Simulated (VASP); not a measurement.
# Ir (P6_3/mmc) in VASP: relaxation of cell and atoms with revPBE

Aim: the relaxation of cell and atoms of Ir with revPBE.

Program: VASP 6.6.1. These are calculated values, not measurements. Logs are shortened: lines on timing, memory, paths and dates and some standing lists are left out, and cuts for length are marked.

## 1. The cell of the first run

The structure is hexagonal, space group P6_3/mmc (No. 194). The conventional cell has a = 2.715 Å, b = 2.715 Å, c = 8.867 Å, α = 90.00°, β = 90.00°, γ = 120.00°. Ir (site symmetry -3m) has 12 Ir at 2.71 Å within 3.6 Å. Within 3.6 Å of Ir (site symmetry -6m2) lie 12 Ir at 2.71 Å.

This isn't the form of Ir at room conditions, which is fcc.

## 2. Relaxation of cell and atoms, revPBE

Contents of INCAR:

```
PREC = Accurate
ENCUT = 600
EDIFF = 1E-6
ISMEAR = -1
SIGMA = 0.1
LREAL = F
LASPH = T
NELM = 60
ALGO = Normal
ISIF = 3
LWAVE = F
LCHARG = F
GGA = RE
IBRION = 2
NSW = 80
EDIFFG = -0.01
```

Contents of KPOINTS:

```
Automatic mesh
0
Gamma
  13 13 4
```

Contents of POSCAR:

```
Ir
1.0
    2.7148619862      0.0000000000      0.0000000000
   -1.3574309931      2.3511394478      0.0000000000
    0.0000000000      0.0000000000      8.8667392469
Ir
4
Direct
    0.0000000000      0.0000000000      0.0000000000
    0.0000000000      0.0000000000      0.5000000000
    0.3333333333      0.6666666667      0.2500000000
    0.6666666667      0.3333333333      0.7500000000
```

Potentials or basis: VASP PAW PBE potentials, release 64 (Ir).

Command:

```
$ cat potpaw_PBE.64/Ir/POTCAR > POTCAR
$ mpirun -np 1 vasp_std > vasp.out
```

OUTCAR:

```text
PREC = Accurate
   ENCUT = 600
   EDIFF = 1E-6
   ISMEAR = -1
   LREAL = F
   LASPH = T
   NELM = 60
   ISIF = 3
   GGA = RE
   IBRION = 2
   NSW = 80
   EDIFFG = -0.01

 ion  position               nearest neighbor table
   1  0.000  0.000  0.000-   3 2.71   4 2.71   3 2.71   4 2.71   4 2.71   3 2.71
   2  0.000  0.000  0.500-   3 2.71   4 2.71   3 2.71   4 2.71   4 2.71   3 2.71
   3  0.333  0.667  0.250-   1 2.71   2 2.71   1 2.71   2 2.71   1 2.71   2 2.71
   4  0.667  0.333  0.750-   1 2.71   2 2.71   1 2.71   2 2.71   1 2.71   2 2.71

  LATTYP: Found a hexagonal cell.
 ALAT       =     2.7148619862
 C/A-ratio  =     3.2660000000

  Lattice vectors:

 A1 = (   2.7148619862,   0.0000000000,   0.0000000000)
 A2 = (  -1.3574309931,   2.3511394478,   0.0000000000)
 A3 = (   0.0000000000,   0.0000000000,   8.8667392469)

Analysis of symmetry for initial positions (statically):
=====================================================================
 Subroutine PRICEL returns:
 Original cell was already a primitive cell.

 Routine SETGRP: Setting up the symmetry group for a
 hexagonal supercell.

 Subroutine GETGRP returns: Found 24 space group operations
 (whereof 12 operations were pure point group operations)
 out of a pool of 24 trial point group operations.

The static configuration has the point symmetry D_3d.
 The point group associated with its full space group is D_6h.

Analysis of symmetry for dynamics (positions and initial velocities):
=====================================================================
 Subroutine PRICEL returns:
 Original cell was already a primitive cell.

 Routine SETGRP: Setting up the symmetry group for a
 hexagonal supercell.

 Subroutine GETGRP returns: Found 24 space group operations
 (whereof 12 operations were pure point group operations)
 out of a pool of 24 trial point group operations.

The dynamic configuration has the point symmetry D_3d.
 The point group associated with its full space group is D_6h.

 Subroutine INISYM returns: Found 24 space group operations
 (whereof 12 operations are pure point group operations),
 and found     1 'primitive' translations

----------------------------------------------------------------------------------------

                                     Primitive cell

  volume of cell :      56.5966

  direct lattice vectors                    reciprocal lattice vectors
     2.714861986  0.000000000  0.000000000     0.368342850  0.212662843  0.000000000
    -1.357430993  2.351139448  0.000000000     0.000000000  0.425325687  0.000000000
     0.000000000  0.000000000  8.866739247     0.000000000  0.000000000  0.112781032

  length of vectors
     2.714861986  2.714861986  8.866739247     0.425325687  0.425325687  0.112781032

  position of ions in fractional coordinates (direct lattice)
     0.000000000  0.000000000  0.000000000
     0.000000000  0.000000000  0.500000000
     0.333333333  0.666666667  0.250000000
     0.666666667  0.333333333  0.750000000

  ion indices of the primitive-cell ions
   primitive index   ion index
                 1           1
                 2           2
                 3           3
                 4           4

----------------------------------------------------------------------------------------

 KPOINTS: Automatic mesh

Automatic generation of k-mesh.
 Grid dimensions read from file:
 generate k-points for:   13   13    4

 Generating k-lattice:

  Cartesian coordinates                     Fractional coordinates (reciprocal lattice)
     0.028334065  0.016358680  0.000000000     0.076923077  0.000000000  0.000000000
     0.000000000  0.032717361  0.000000000     0.000000000  0.076923077  0.000000000
     0.000000000  0.000000000  0.028195258     0.000000000  0.000000000  0.250000000

  Length of vectors
     0.032717361  0.032717361  0.028195258

  Shift w.r.t. Gamma in fractional coordinates (k-lattice)
     0.000000000  0.000000000  0.000000000

 Subroutine IBZKPT returns following result:
 ===========================================

 Found     63 irreducible k-points:

 Following reciprocal coordinates:
            Coordinates               Weight
  0.000000  0.000000  0.000000      1.000000
  0.076923 -0.000000  0.000000      6.000000
  0.153846  0.000000  0.000000      6.000000
  0.230769 -0.000000  0.000000      6.000000
  0.307692  0.000000  0.000000      6.000000
  0.384615  0.000000  0.000000      6.000000
[... 16 lines left out ...]
  0.076923 -0.000000  0.250000     12.000000
  0.153846  0.000000  0.250000     12.000000
 [... further k-points ...]
   k-points           NKPTS =     63   k-points in BZ     NKDIM =     63   number of bands    NBANDS=     22
   number of dos      NEDOS =    301   number of ions     NIONS =      4
   total plane-waves  NPLWV =  41472
   dimension x,y,z NGX =    24 NGY =   24 NGZ =   72
   dimension x,y,z NGXF=    48 NGYF=   48 NGZF=  144
   ions per type =               4
   NGX,Y,Z   is equivalent  to a cutoff of  14.70, 14.70, 13.50 a.u.
   NGXF,Y,Z  is equivalent  to a cutoff of  29.39, 29.39, 27.00 a.u.
 SYSTEM =  unknown system
   PREC   = accura    normal or accurate (medium, high low for compatibility)
   ISTART =      0    job   : 0-new  1-cont  2-samecut
   ICHARG =      2    charge: 1-file 2-atom 10-const
   ISPIN  =      1    spin polarized calculation?
   LNONCOLLINEAR =      F non collinear calculations
   LSORBIT =      F    spin-orbit coupling
   LASPH  =      T    aspherical Exc in radial PAW
   ENCUT  =  600.0 eV  44.10 Ry    6.64 a.u.   5.42  5.42 17.71*2*pi/ulx,y,z
   NELM   =     60;   NELMIN=  2; NELMDL= -5     # of ELM steps
   EDIFF  = 0.1E-05   stopping-criterion for ELM
   LREAL  =      F    real-space projection
   EDIFFG = -.1E-01   stopping-criterion for IOM
   NSW    =     80    number of steps for IOM
   IBRION =      2    ionic relax: 0-MD 1-quasi-New 2-CG
   NFREE  =      1    steps in history (QN), initial steepest desc. (CG)
   ISIF   =      3    stress and relaxation
   ISYM   =      2    0-nonsym 1-usesym 2-fastsym
   POTIM  = 0.5000    time-step for ionic-motion
   TEBEG  =    0.0;   TEEND  =   0.0 temperature during run
   PSTRESS=    0.0 pullay stress
   NELECT =      36.0000    total number of electrons
   NUPDOWN=      -1.0000    fix difference up-down
   EMIN   =  10.00;   EMAX   =-10.00  energy-range for DOS
   EFERMI =   0.00;   METHOD = LEGACY
   ISMEAR =    -1;   SIGMA  =   0.10  broadening in eV -4-tet -1-fermi 0-gaus
   EFERMI_NEDOS =   21; number of points for ismear=-14 and -15
   IALGO  =     38    algorithm
   IMIX   =      4    mixing-type and parameters
     AMIX     =   0.40;   BMIX     =  1.00
     AMIX_MAG =   1.60;   BMIX_MAG =  1.00
  volume/ion in A,a.u.               =      14.15        95.48
  Fermi-wavevector in a.u.,A,eV,Ry     =   1.407923  2.660589 26.970118  1.982248
  Thomas-Fermi vector in A             =   2.530133
   LORBIT       =      0    0 simple, 1 ext, 2 COOP (PROOUT), +10 PAW based schemes
   GGA     = RE    functional components
   LHFCALC =     F    Hartree Fock is set to
   AEXX    =    0.0000 exact exchange contribution
   IVDW    =     0    specifies the selected vdW correction
   LEPSILON=     F    determine dielectric tensor
   LRPA    =     F    only Hartree local field effects (RPA)
 conjugate gradient relaxation of ions
 non-spin polarized calculation
  energy-cutoff  :      600.00
  volume of cell :       56.60
 maximum number of plane-waves:      1932
 NGX is ok and might be reduce to    24
   NGX = 11   NGY = 11   NGZ = 35

--------------------------------------- Ionic step        1  -------------------------------------------

 number of electron      36.0000001 magnetization

 Free energy of the ion-electron system (eV)
  ---------------------------------------------------
  ext. energy  EPLUGINS =         0.00000000
  ---------------------------------------------------
  free energy    TOTEN  =       -33.12132805 eV

  energy without entropy =      -32.98507637  energy(sigma->0) =      -33.05320221

 E-fermi :  10.5021     XC(G=0): -13.9598

 val. band max:       10.4908902228   @ k =   0.3846   0.1538   0.0000
 cond. band min:      10.5168732885   @ k =   0.3846   0.2308   0.2500
 fundamental gap:      0.0259830657
 Fermi energy:        10.5021419901

 k-point     1 :       0.0000    0.0000    0.0000
  band No.  band energies     occupation
      1      -0.6452      2.00000
      2       1.5480      2.00000
      3       1.5753      2.00000
      4       2.3662      2.00000
      5       6.0741      2.00000
      6       6.1156      2.00000
[... 14 lines left out ...]
     21      10.1285      1.95345
     22      10.1285      1.95345
[... 673 lines left out ...]
 POSITION                                       TOTAL-FORCE (eV/Angst)
 -----------------------------------------------------------------------------------
      0.00000      0.00000      0.00000         0.000000      0.000000     -0.000000
     -0.00000      0.00000      4.49270        -0.000000      0.000000     -0.000000
     -0.00000      1.58807      2.24635        -0.000000      0.000000      0.000000
      1.37531      0.79404      6.73906         0.000000     -0.000000      0.000000
 -----------------------------------------------------------------------------------
    total drift:                               -0.000000      0.000000      0.000000

  FREE ENERGIE OF THE ION-ELECTRON SYSTEM (eV)
  ---------------------------------------------------
  free  energy   TOTEN  =       -33.2092716228 eV

  energy  without entropy=      -33.0636530526  energy(sigma->0) =      -33.13646234

--------------------------------------- Ionic step        4  -------------------------------------------

 number of electron      35.9999998 magnetization

 Free energy of the ion-electron system (eV)
  ---------------------------------------------------
  ext. energy  EPLUGINS =         0.00000000
  ---------------------------------------------------
  free energy    TOTEN  =       -33.20958151 eV

  energy without entropy =      -33.06447263  energy(sigma->0) =      -33.13702707

 E-fermi :   9.8561     XC(G=0): -13.7358

 val. band max:        9.8476629050   @ k =   0.3846   0.1538   0.0000
 cond. band min:       9.8713592131   @ k =   0.3846   0.2308   0.2500
 fundamental gap:      0.0236963081
 Fermi energy:         9.8561179583

 k-point     1 :       0.0000    0.0000    0.0000
  band No.  band energies     occupation
      1      -0.8828      2.00000
      2       1.2498      2.00000
      3       1.2750      2.00000
      4       2.1178      2.00000
      5       5.6726      2.00000
      6       5.7112      2.00000
[... 14 lines left out ...]
     21       9.4994      1.94507
     22       9.4994      1.94507
[... 597 lines left out ...]
 POSITION                                       TOTAL-FORCE (eV/Angst)
 -----------------------------------------------------------------------------------
      0.00000      0.00000      0.00000        -0.000000      0.000000     -0.000000
     -0.00000      0.00000      4.48960        -0.000000      0.000000     -0.000000
     -0.00000      1.58699      2.24480         0.000000     -0.000000      0.000000
      1.37438      0.79350      6.73440        -0.000000      0.000000      0.000000
 -----------------------------------------------------------------------------------
    total drift:                               -0.000000      0.000000      0.000000

  FREE ENERGIE OF THE ION-ELECTRON SYSTEM (eV)
  ---------------------------------------------------
  free  energy   TOTEN  =       -33.2095815133 eV

  energy  without entropy=      -33.0644726277  energy(sigma->0) =      -33.13702707

 reached required accuracy - stopping structural energy minimisation
```

Run time: 3.3 min. Hardware: 1 thread of Intel Xeon Platinum 8375C at 2.90GHz (Ice Lake), shared host; peak memory 0.24 GiB.

What came out:

* Free energy: -33.2096 eV
* Relaxed volume: 14.69 Å³/atom
* Relaxed cell: a = 2.749 Å, b = 2.749 Å, c = 8.979 Å, α = 90.00°, β = 90.00°, γ = 120.00°
* Space group after relaxing (to 0.1 Å): P6_3/mmc (No. 194)
* Energy gained by relaxing: 22.1 meV/atom
* Ionic steps: 4
* Pressure after relaxing: -0.1 GPa

Step by step:
| step | energy change (eV) | largest force (eV/Å) | pressure (GPa) | volume (Å³) |
| --- | --- | --- | --- | --- |
| 1 | 0.0000 | 0.0000 | 13.71 | 56.60 |
| 2 | 0.8522 | 0.0000 | -31.25 | 67.11 |
| 3 | -0.0879 | 0.0000 | -0.73 | 58.88 |
| 4 | -0.0883 | 0.0000 | -0.05 | 58.75 |

Final structure:
```
Ir
1.0
     2.74875    0.00000    0.00000
    -1.37438    2.38049    0.00000
     0.00000    0.00000    8.97920
Ir
4
Direct
  0.00000 0.00000 0.00000
  0.00000 0.00000 0.50000
  0.33333 0.66667 0.25000
  0.66667 0.33333 0.75000
```

Caveat: the highest band isn't always empty, so the run may have too few bands; the PAW data sets were made with another functional, which shifts forces and pressure a little; spin-orbit coupling is left out, which moves the levels of the heavy elements.

Checking the settings:

There is a warning in the output of the VASP run above:

```
Your highest band is occupied at some k-points! Unless you are
performing a calculation for an insulator or semiconductor, without
unoccupied bands, you have included TOO FEW BANDS!! Please increase
the parameter NBANDS in file INCAR to ensure that the highest band
is unoccupied at all k-points. It is always recommended to include
a few unoccupied bands to accelerate the convergence of
molecular-dynamics runs (even for insulators or semiconductors),
since the presence of unoccupied bands improves wavefunction
prediction and helps to suppress 'band-crossings'.
```

With 22 bands the highest one wasn't always empty. A run without an empty band can't tell whether further states should be occupied, and if they should, its results are off.

The run was repeated with this line in the INCAR, all else as before:

```
NBANDS = 31
```

The warning no longer appears.

|  | first run | second run |
| --- | --- | --- |
| energy per atom, σ → 0 (eV) | -8.2843 | -8.2842 |
| relaxed volume per atom (Å³) | 14.69 | 14.69 |
| relaxed length of the first cell vector (Å) | 2.749 | 2.749 |
| relaxed length of the third cell vector (Å) | 8.979 | 8.979 |

Here the values hardly move, which could only be known by checking.

Both runs used VASP 6.6.1, the later one in a build with local bug fixes. The second took 154 s on one core of an Intel Xeon 6975P-C, on a shared host.
